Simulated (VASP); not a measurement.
# TePb: dielectric tensor with r2SCAN

TePb:

```
Pb Te
1.0
     0.00000    3.36587    3.36587
     3.36587    0.00000    3.36587
     3.36587    3.36587    0.00000
Pb Te
1 1
Cartesian
  0.0000 0.0000 0.0000
  3.3659 3.3659 3.3659
```

This cell differs from its parent crystal: strain +3.0%.

```json
{
  "Program": "VASP 6.6.1",
  "Task": "dielectric tensor",
  "Functional": "r2SCAN",
  "Potentials or basis": "VASP PAW PBE potentials, release 64 (Pb_d, Te)",
  "Cutoff": "520 eV",
  "k mesh": "6 × 6 × 6",
  "Occupations": "gaussian, width 0.01 eV",
  "Spin": "no spin polarisation",
  "Dipole correction": "no",
  "Further INCAR settings": "ALGO = Normal; EDIFF = 1e-08"
}
```

```yaml
Band_gap_on_the_k_mesh: 1.24 eV
Electronic_dielectric_tensor_diagonal: 19.79
Born_charges_mean_of_the_diagonal: Pb +5.59; Te -5.59 e
```

Levels at points of the mesh, in eV from the valence-band top:
```tsv
k point	band 8	band 9	band 10	band 11	band 12	band 13
(0.00, 0.00, 0.00)	-1.00	-1.00	-1.00	4.21	4.21	4.21
(0.50, 0.00, 0.00)	-0.61	-0.61	0.00	1.24	1.72	1.72
(0.50, 0.50, 0.00)	-3.73	-2.25	-2.25	4.10	5.39	5.39
```

Electronic dielectric tensor:
```
19.79  0.00  0.00
 0.00 19.79  0.00
 0.00  0.00 19.79
```

Born effective charge tensors (e):
atom 1, Pb
```
5.59 0.00 0.00
0.00 5.59 0.00
0.00 0.00 5.59
```
atom 2, Te
```
-5.59  0.00  0.00
 0.00 -5.59  0.00
 0.00  0.00 -5.59
```

Dipole moments of the cell (e·Å, modulo the quantum; the electronic one includes what the last applied field induces): ionic -20.195, -20.195, -20.195; electronic 0.000, 0.000, 0.079

Wall time 41 min on 1 thread of Intel(R) Xeon(R) Platinum 8559C (Emerald Rapids) (shared host), peak memory 0.46 GiB.

Caveat: the cell differs from its parent crystal (strain +3.0%); the structure was generated, so it needn't be the stable form of TePb; spin-orbit coupling is left out, which moves the levels of the heavy elements. A k mesh can miss the band edges.

A closer look at the VASP input:

There is a warning in the output of the VASP run above:

```
One or more components of EFIELD_PEAD are too large for comfort. In
all probability, you are too near to the onset of Zener tunneling.
Possible SOLUTIONS:
) Choose a smaller electric field.
) Use a less dense grid of k-points.
```

The finite field is too strong for this gap and k mesh. Near the onset of Zener tunnelling the polarised state is no longer stable, and the response needn't be linear. A weaker field also needs a tight EDIFF, as the signal shrinks with it.

The run was repeated with this line in the INCAR, and nothing else changed:

```
EFIELD_PEAD = 0.002 0.002 0.002
```

The warning no longer appears.

|  | first run | second run |
| --- | --- | --- |
| electronic dielectric constant, mean of the diagonal | 19.79 | 19.76 |
| largest Born charge in size, mean of the diagonal (e) | 5.59 | 5.62 |

With the change the largest Born charge rises by 0.03 e. The weaker field's signal is nearer the noise of the electronic convergence, so the difference is a guide to the uncertainty rather than a correction.

Both runs used VASP 6.6.1, the later one in a build with local bug fixes that don't change this comparison. The second took 16 min on one core of an Intel Xeon 6975P-C, on a shared host.

The run was started with:

```sh
cat potpaw_PBE.64/Pb_d/POTCAR potpaw_PBE.64/Te/POTCAR > POTCAR
mpirun -np 1 vasp_std > vasp.out
```
